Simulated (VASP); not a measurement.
Input of a VASP 6.6.1 run:

File INCAR:

```
SYSTEM = BeTe
PREC     = Normal         ! precision mode
ENCUT    = 520            ! plane-wave cutoff, eV
EDIFF    = 1E-5           ! SCF threshold, eV
ISMEAR   = 0              ! smearing method
SIGMA    = 0.05           ! smearing width, eV
LREAL    = Auto         
LASPH    = .True.         ! aspherical terms in the spheres
NELM     = 80             ! most SCF steps
ALGO     = Fast           ! electronic algorithm
ISIF     = 2              ! what is computed and relaxed
LWAVE    = .False.        ! write WAVECAR
LCHARG   = .False.        ! write CHGCAR
GGA      = PE             ! functional
KPAR     = 4
```

KPOINTS

```
Automatic mesh
0
Gamma
  5 5 2
  0 0 0
```

POSCAR

```
BeTe
1.0
    4.0009380000      0.0000000000      0.0000000000
   -2.0004690000      3.4649140000      0.0000000000
    0.0000000000      0.0000000000     13.1314600000
Be Te
4 4
Direct
    0.6666670000      0.3333330000      0.7498180000
    0.0000000000      0.0000000000      0.0004960000
    0.0000000000      0.0000000000      0.5004960000
    0.3333330000      0.6666670000      0.2498180000
    0.0000000000      0.0000000000      0.6870770000
    0.6666670000      0.3333330000      0.9377150000
    0.3333330000      0.6666670000      0.4377150000
    0.0000000000      0.0000000000      0.1870770000
```

Potentials or basis: VASP PAW PBE potentials, release 64 (Be, Te).

Launch:

```sh
$ cat potpaw_PBE.64/Be/POTCAR potpaw_PBE.64/Te/POTCAR > POTCAR
$ mpirun -np 4 vasp_std > vasp.out
```

Task: Predict the band gap on the k mesh.

Result: 2.24 eV, indirect (least direct gap 2.86 eV).

Task: Predict the largest force.

Result: 0.015 eV/Å.

Task: Predict the pressure.

Result: 0.2 GPa.

Stress tensor (GPa, compression positive):
```
 0.30  0.00  0.00
 0.00  0.30  0.00
 0.00  0.00 -0.05
```

Caveat: spin-orbit coupling is left out, which moves the levels of the heavy elements; an odd mesh through Γ misses points on the zone boundary, where band edges often lie.

The PBE single point behind this (8 atoms in its input) took 7.4 s (wall time) on 4 MPI ranks of Intel Xeon Platinum 8488C (Sapphire Rapids). The host was shared with other jobs.

Follow-up:

The output of the VASP run above holds a warning:

```
You have a (more or less) 'small supercell' and for smaller cells
it is recommended to use the reciprocal-space projection scheme!
The real-space optimization is not efficient for small cells and it
is also less accurate ...
Therefore, set LREAL=.FALSE. in the INCAR file.
```

LREAL = Auto evaluates the projectors on a real-space grid. That approximation is meant to save time in large cells, and LREAL = .FALSE. avoids its error.

So the calculation was run again with this line in the INCAR, and nothing else changed:

```
LREAL = .FALSE.
```

The warning no longer appears.

|  | first run | second run |
| --- | --- | --- |
| gap on the k mesh (eV) | 2.24 | 2.24 |
| largest force on an atom (eV/Å) | 0.015 | 0.006 |

Here the changes are small in absolute terms, which could only be known by checking.

Both runs used VASP 6.6.1, the later one in a build with local bug fixes. The second took 30 s on one core of an Intel Xeon Platinum 8375C, on a shared host.
